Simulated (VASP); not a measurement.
## Ti(0001), as cut: electronic structure

How does Ti(0001) behave as a surface?

Main program and level: VASP 6.6.1; PBE; plane waves and PAW (Ti).

Report form: the programs' logs are mostly left out.

### 1. The starting structure

The cell holds 5 atoms: 5 Ti. Its edges and angles: a = 2.950 Å, b = 2.950 Å, c = 27.369 Å, α = 90.0°, β = 90.0°, γ = 60.0°. Vacuum lies along c.

Structure file:

```
Ti
1.0
     2.95000    0.00000    0.00000
     1.47500    2.55477    0.00000
     0.00000    0.00000   27.36920
Ti
5
Direct
  0.00000 0.00000 0.32884
  0.66667 0.66667 0.41442
  0.00000 0.00000 0.50000
  0.66667 0.66667 0.58558
  0.00000 0.00000 0.67116
```

### 2. Potential and states of the slab

A static run writes the electrostatic potential without exchange and correlation (LVHAR), which is flat in the vacuum and gives the level to count from. The dipole correction cancels the field that unlike faces would set up across the vacuum.

Contents of INCAR:

```
SYSTEM = Ti
PREC = Normal
ENCUT = 300
EDIFF = 1E-06
NELM = 120
ISMEAR = -1
SIGMA = 0.1
LREAL = .FALSE.
ALGO = Fast
GGA = PE
NBANDS = 25
LASPH = .TRUE.
LORBIT = 11
LWAVE = .FALSE.
LCHARG = .TRUE.
IDIPOL = 3
LDIPOL = .TRUE.
DIPOL = 0.5 0.5 0.5
LVHAR = .TRUE.
LVACPOTAV = .TRUE.
LELF = .TRUE.
NEDOS = 1500
```

Contents of POSCAR:

```
Ti
1.0
    2.9500000000      0.0000000000      0.0000000000
    1.4750000000      2.5547749412      0.0000000000
    0.0000000000      0.0000000000     27.3692000000
Ti
5
Direct
    0.0000000000      0.0000000000      0.3288367946
    0.6666666667      0.6666666667      0.4144183973
    0.0000000000      0.0000000000      0.5000000000
    0.6666666667      0.6666666667      0.5855816027
    0.0000000000      0.0000000000      0.6711632054
```

Contents of KPOINTS:

```
Automatic mesh
0
Gamma
18 18 1
0 0 0
```

The projector-augmented-wave data sets are Ti (PBE family, release 64).

The run is started by

```console
> mpirun -np 2 vasp_std
```

It took 55 s on 2 MPI ranks of Intel Xeon Platinum 8488C (Sapphire Rapids), shared host; peak memory 0.31 GiB; 1.8 min of CPU time.

The data set Ti keeps the semicore shell frozen, which is cheaper and a little less accurate.

Numbers from this step:

```yaml
electronic_cycles: 29
electrons: 20
free_energy_toten: -36.97 eV
energy_at_zero_smearing: -36.81 eV
fermi_energy: -1.131 eV
labelled_metallic_from_the_levels_on_this_mesh: yes
dos_at_the_fermi_level: 9.730 states/eV/cell
dipole_moment: 0, 0, 0 e·Å
vacuum_levels: 3.26, 3.26 eV
work_functions_of_the_upper_and_lower_face: 4.391, 4.391 eV
```

The density of states has structure finer than the step of the table below, so its rows give means over 0.5 eV, whole bins alone (the curve runs from -6.76 to 7.23 eV). Peaks (eV: height): total -0.72: 9.39, 0.78: 12.3, 2.32: 8.30; Ti s -2.36: 0.984; Ti p -0.72: 1.28, 0.17: 1.43; Ti d -0.72: 6.73, 0.82: 10.0, 3.07: 7.68.

Means over bins of 0.046 eV. The density of states by energy, zero at the Fermi level; means over each step; values in states/eV/cell:

```csv
energy (eV),total,Ti s,Ti p,Ti d
-6.5,4.8e-4,3.2e-4,0,0
-6.0,0.0435,0.0319,0.00109,0
-5.5,0.252,0.179,0.0116,5.8e-4
-5.0,0.475,0.315,0.0389,0.00548
-4.5,0.635,0.390,0.0752,0.0165
-4.0,0.903,0.499,0.135,0.0510
-3.5,1.17,0.572,0.208,0.120
-3.0,1.81,0.718,0.325,0.380
-2.5,3.48,0.938,0.484,1.42
-2.0,5.45,0.856,0.637,3.06
-1.5,5.93,0.417,0.653,4.03
-1.0,7.70,0.209,1.03,5.52
-0.5,8.08,0.164,1.05,5.76
0.0,9.63,0.122,1.23,6.86
0.5,11.3,0.0909,1.26,8.92
1.0,11.0,0.0842,1.02,9.18
1.5,8.59,0.0382,0.499,7.45
2.0,7.40,0.0312,0.254,6.60
2.5,7.70,0.0403,0.326,6.89
3.0,7.81,0.0266,0.189,7.35
3.5,3.70,0.0243,0.124,3.48
4.0,0.821,0.0202,0.123,0.658
4.5,0.372,0.0153,0.0855,0.259
5.0,0.187,0.0107,0.0531,0.117
5.5,0.0876,0.00623,0.0272,0.0511
6.0,0.0135,0.00232,0.00528,0.00586
6.5,0.0124,0.00225,0.00502,0.00525
```

The planar average of the electrostatic potential oscillates, so the rows of the table below give means over windows of 2.39 Å about each position, cut where the curve ends. Its maxima inside the range that stand out by 2 % of the span (Å: eV): 10.1: -0.0974, 12.5: -0.327, 14.8: -0.327, 17.2: -0.0974. Its minima: 9.0: -5.37, 11.4: -5.22, 13.7: -5.16, 16.0: -5.22, 18.4: -5.37.

Zero at the Fermi level. The planar average of the electrostatic potential by height; means over each step:

| height (Å) | planar average of the electrostatic potential (eV) |
| --- | --- |
| 1.20 | 4.39 |
| 3.58 | 4.39 |
| 5.97 | 4.22 |
| 8.36 | -1.92 |
| 10.75 | -2.84 |
| 13.14 | -2.92 |
| 15.53 | -2.92 |
| 17.92 | -2.96 |
| 20.31 | 2.75 |
| 22.70 | 4.38 |
| 25.09 | 4.39 |

Density of states in the PAW spheres, an atom over height of the layer and energy from the Fermi level.

Ten even steps from '_' (0.00 states/eV) to '@' (2.42 states/eV), each cell a mean:
```
@@**##**@@
@@==++==@@
**==++==**
++******++
==========
--======--
--======--
::------::
..........
__......__
__________
__________
__________
__________
__________
__________
__________
__________
__________
__________
__________
__________
```
Columns: height of the layer (Å) from 9 to 18.4; rows upwards: energy from the Fermi level (eV) from -7.9 to 0.5.

Force by atom:

| atom | x (eV/Å) | y (eV/Å) | z (eV/Å) | size |
| --- | --- | --- | --- | --- |
| Ti1 | 0.000 | 0.000 | 0.640 | 0.640 |
| Ti2 | 0.000 | 0.000 | -0.564 | 0.564 |
| Ti3 | 0.000 | 0.000 | 0.000 | 0.000 |
| Ti4 | 0.000 | 0.000 | 0.564 | 0.564 |
| Ti5 | 0.000 | 0.000 | -0.640 | 0.640 |

Valence density in the ca plane at fractional y = 0.000, with atoms of Ti within 0.2 Å of it. It is the smooth field of the valence electrons, not physical close to the nuclei.

Ten even steps from '0' (0.0 e/Å³) to '9' (1.1 e/Å³), each cell a mean:
```
00137852111111124785211111112478510000000000
00013421111111112342111111111234210000000000
00011111111111111111111111111111100000000000
00011111111221111111111121111111100000000000
00011111111211111111111121111111100000000000
00012221111111111222111111111222100000000000
00025642111111113563211111111356310000000000
00149952111111125996211111112489610000000000
```
Columns run along c (16.0 Å, from fractional 0.27 to 0.85 of the cell), rows up along a (3.0 Å). Atoms in or near the plane, at fractional coordinates: Ti at (0.33, 0.00), Ti at (0.50, 0.00), Ti at (0.67, 0.00).

Electrostatic potential energy in the ca plane at fractional y = 0.000, with atoms of Ti within 0.2 Å of it. With pseudopotentials it is smooth inside the atoms' cores, unlike the true potential.

Ten even steps from '0' (-14 eV) to '9' (3 eV), each cell a mean:
```
86310003688888741001368888863100125899999999
87532124676567753212467656775311247899999999
98754456764345775445676434577544568999999999
99876678753334787667875333478766788999999999
98865567764334776556775333577655678999999999
98642235775446764323576545676432357899999999
87420013677777742001367777774200136899999999
86310002588888631000358888863100025899999999
```
Columns run along c (16.0 Å, from fractional 0.27 to 0.85 of the cell; values clipped at the 3rd and 97th percentile), rows up along a (3.0 Å). Atoms in or near the plane, at fractional coordinates: Ti at (0.33, 0.00), Ti at (0.50, 0.00), Ti at (0.67, 0.00).

ELF in the ca plane at fractional y = 0.000, with atoms of Ti within 0.2 Å of it. It is the smooth field of the valence electrons, not physical close to the nuclei.

Ten even steps from '0' (0.00) to '9' (0.77), each cell a mean:
```
10000002688887520000258888851000000110001400
21100012565455420001255445652000011211000000
44432235431113543223542112354322344431000100
56654456421012565445652101256544566532100100
55433345421113554334552111355433355431000000
32211113543334431111344333553111122321000000
10000002688777520000257778851000000110000000
00000002699998520000269999951000000000000001
```
Columns run along c (16.0 Å, from fractional 0.27 to 0.85 of the cell), rows up along a (3.0 Å). Atoms in or near the plane, at fractional coordinates: Ti at (0.33, 0.00), Ti at (0.50, 0.00), Ti at (0.67, 0.00).

Only the dipole across the slab is computed (IDIPOL = 3); zeros along the plane are no results.

The density of states holds every band computed, so its fall toward the upper end of the range is no gap.

The map of layer states is cut here 0.5 eV above the Fermi level, so it leaves out the states above that.

The vacuum level lies 4.39 eV above the Fermi level at the upper face; both faces agree, as the slab has next to no dipole.

The program found no field-free point at its default tolerance, but its printed level agrees with the flat part of the planar average.

On this mesh the fine structure of the density of states is sampling noise, and high empty states may be cut by the number of bands.

### 3. The slab in a field, field -0.05

A field across the slab, with the atoms held, gives the electronic response: the dipole changes linearly with the field, and the energy has a linear term from the slab's own dipole and a quadratic one from its polarisability.

Contents of INCAR:

```
SYSTEM = Ti
PREC = Normal
ENCUT = 300
EDIFF = 1E-06
NELM = 120
ISMEAR = -1
SIGMA = 0.1
LREAL = .FALSE.
ALGO = Fast
GGA = PE
NBANDS = 16
LASPH = .TRUE.
LORBIT = 11
LWAVE = .FALSE.
LCHARG = .FALSE.
KPAR = 2
IDIPOL = 3
LDIPOL = .TRUE.
DIPOL = 0.5 0.5 0.5
EFIELD = -0.05
LVHAR = .TRUE.
```

POSCAR is that of step 2.

KPOINTS is that of step 2.

The run is started by

```console
> mpirun -np 2 vasp_std
```

Elapsed: 2.5 min, on 2 MPI ranks; peak memory 0.35 GiB.

The electronic loop did not meet EDIFF within NELM cycles, so this run is left out of the comparison.

### 4. The slab in a field, field 0.05

INCAR, as its differences from that of step 3:

```diff
@@ -19,3 +19,3 @@
 DIPOL = 0.5 0.5 0.5
-EFIELD = -0.05
+EFIELD = 0.05
 LVHAR = .TRUE.
```

POSCAR is that of step 3.

KPOINTS is that of step 3.

The run is started by

```console
> mpirun -np 2 vasp_std
```

Elapsed: 3 min, on 2 MPI ranks; peak memory 0.34 GiB.

The electronic loop did not meet EDIFF within NELM cycles, so this run is left out of the comparison.

### 5. The slab in a field, field 0.1

INCAR, as its differences from that of step 4:

```diff
@@ -19,3 +19,3 @@
 DIPOL = 0.5 0.5 0.5
-EFIELD = 0.05
+EFIELD = 0.1
 LVHAR = .TRUE.
```

POSCAR is that of step 4.

KPOINTS is that of step 4.

The run is started by

```console
> mpirun -np 2 vasp_std
```

The job ended after 3.1 min (2 MPI ranks; peak memory 0.34 GiB).

The electronic loop did not meet EDIFF within NELM cycles, so this run is left out of the comparison.

### 6. Derived quantities

This step: slab, PBE; plane waves and PAW (VASP 6.6.1).

Derived from the runs above.

### 7. Slab, bad settings

This step: PBE; plane waves and PAW (Ti) (VASP 6.6.1).

As a lesson, the run is repeated with a fault in its input.

INCAR, as its differences from that of step 5:

```diff
@@ -4,3 +4,3 @@
 EDIFF = 1E-06
-NELM = 120
+NELM = 65
 ISMEAR = -1
@@ -8,3 +8,3 @@
 LREAL = .FALSE.
-ALGO = Fast
+ALGO = None
 GGA = PE
@@ -19,3 +19,3 @@
 DIPOL = 0.5 0.5 0.5
-EFIELD = 0.1
 LVHAR = .TRUE.
+LVACPOTAV = .TRUE.
```

POSCAR is that of step 5.

KPOINTS is that of step 5.

The run is started by

```console
> mpirun -np 2 vasp_std
```

The job ended after 11 s (2 MPI ranks; peak memory 0.31 GiB).

With this ALGO and no orbitals on file, nothing is iterated to self-consistency: the program ends without an error, and its numbers rest on random orbitals.

Against the run that it repeats, NBANDS also differs.

The two runs compared:

```
                    quantity  this run  the run it repeats  difference
energy at zero smearing (eV)    3882.3             -36.808        3919
    free energy (TOTEN) (eV)    3882.3             -36.967        3919
           Fermi energy (eV)    26.961             -1.1313        28.1
           electronic cycles        21                  29          -8
```

The energy at zero smearing changes sign: 3882 eV against -36.8 eV.

The energy is off by more than 1 eV an atom and means nothing for this system.

### 8. What came out

| Property | Result |
| --- | --- |
| work function of the slab | 4.39 eV |

The work function is 4.39 eV at both faces. No atom was relaxed. The cell in the plane was kept as given and was not relaxed here.

### Going back to the run that failed

The run in a field in step 3 didn't reach self-consistency in the 120 steps that NELM allowed. Late in its longest cycle it stood at:

```text
RMM: 118    -0.360385111725E+02    0.22554E-03    0.23299E-03  1548   0.100E-01    0.103E-01
RMM: 119    -0.360384753028E+02    0.35870E-04    0.12450E-04  1614   0.102E-01    0.964E-02
RMM: 120    -0.360382781238E+02    0.19718E-03    0.18965E-03  1576   0.976E-02
```

VASP says so:

```text
 -----------------------------------------------------------------------------
|                                                                             |
|           W    W    AA    RRRRR   N    N  II  N    N   GGGG   !!!           |
|           W    W   A  A   R    R  NN   N  II  NN   N  G    G  !!!           |
|           W    W  A    A  R    R  N N  N  II  N N  N  G       !!!           |
|           W WW W  AAAAAA  RRRRR   N  N N  II  N  N N  G  GGG   !            |
|           WW  WW  A    A  R   R   N   NN  II  N   NN  G    G                |
|           W    W  A    A  R    R  N    N  II  N    N   GGGG   !!!           |
|                                                                             |
|     The electronic self-consistency was not achieved in the given           |
|     number of steps (NELM). The forces and other quantities evaluated       |
|     might not be reliable so examine the results carefully. If you find     |
|     spurious results, we suggest increasing NELM, if you were close to      |
|     convergence or switching to a different ALGO or adjusting the           |
|     density mixing parameters otherwise.                                    |
|                                                                             |
 -----------------------------------------------------------------------------
```

The first run and the new tries:

| run | outcome | wall time |
| --- | --- | --- |
| first run | not converged after 120 cycles | 2.5 min |
| the same settings | not converged after 120 cycles | 87 s |
| Davidson's method in place of the faster RMM-DIIS and more electronic steps | converged after 34 cycles | 25 s |

The first run was on 2 MPI ranks of Intel Xeon Platinum 8488C (Sapphire Rapids), shared host. The new runs used another build of VASP 6.6.1, on 4 MPI ranks of AMD EPYC (Zen 4) in a virtual machine, shared host. The input that worked differs from the first in these lines:

```diff
-NELM = 120
+NELM = 400
-ALGO = Fast
+ALGO = Normal
-KPAR = 2
+KPAR = 4
```

KPAR shares the k points among the ranks. Started by `mpirun -np 4 vasp_std`, it ends with:

```text
DAV:  32    -0.369677184361E+02   -0.96783E-05   -0.14380E-06   928   0.454E-03    0.150E-03
DAV:  33    -0.369677200313E+02   -0.15953E-05   -0.22419E-07   864   0.332E-03    0.103E-03
DAV:  34    -0.369677201821E+02   -0.15077E-06   -0.37760E-08   776   0.782E-04
```

Among its results: energy -36.8085 eV; no gap.

[Lines on the potential files, build, host, timing and source positions are cut from VASP's logs without a mark.]

[Logs are printed without paths, hosts, clocks, repeated set-up lines and the standing remarks that a program may print on its own settings, such as how far it seeks lower states.]

[Hosts, paths, dates, database ids (printed as entryN), source tags and the programs' standing remarks are cut or masked in the printed files.]

[In band tables of VASP the shares of atoms and orbitals are scaled to a sum of 1 inside the atoms' spheres.]

[Runs that stopped without an error message from VASP are left out.]
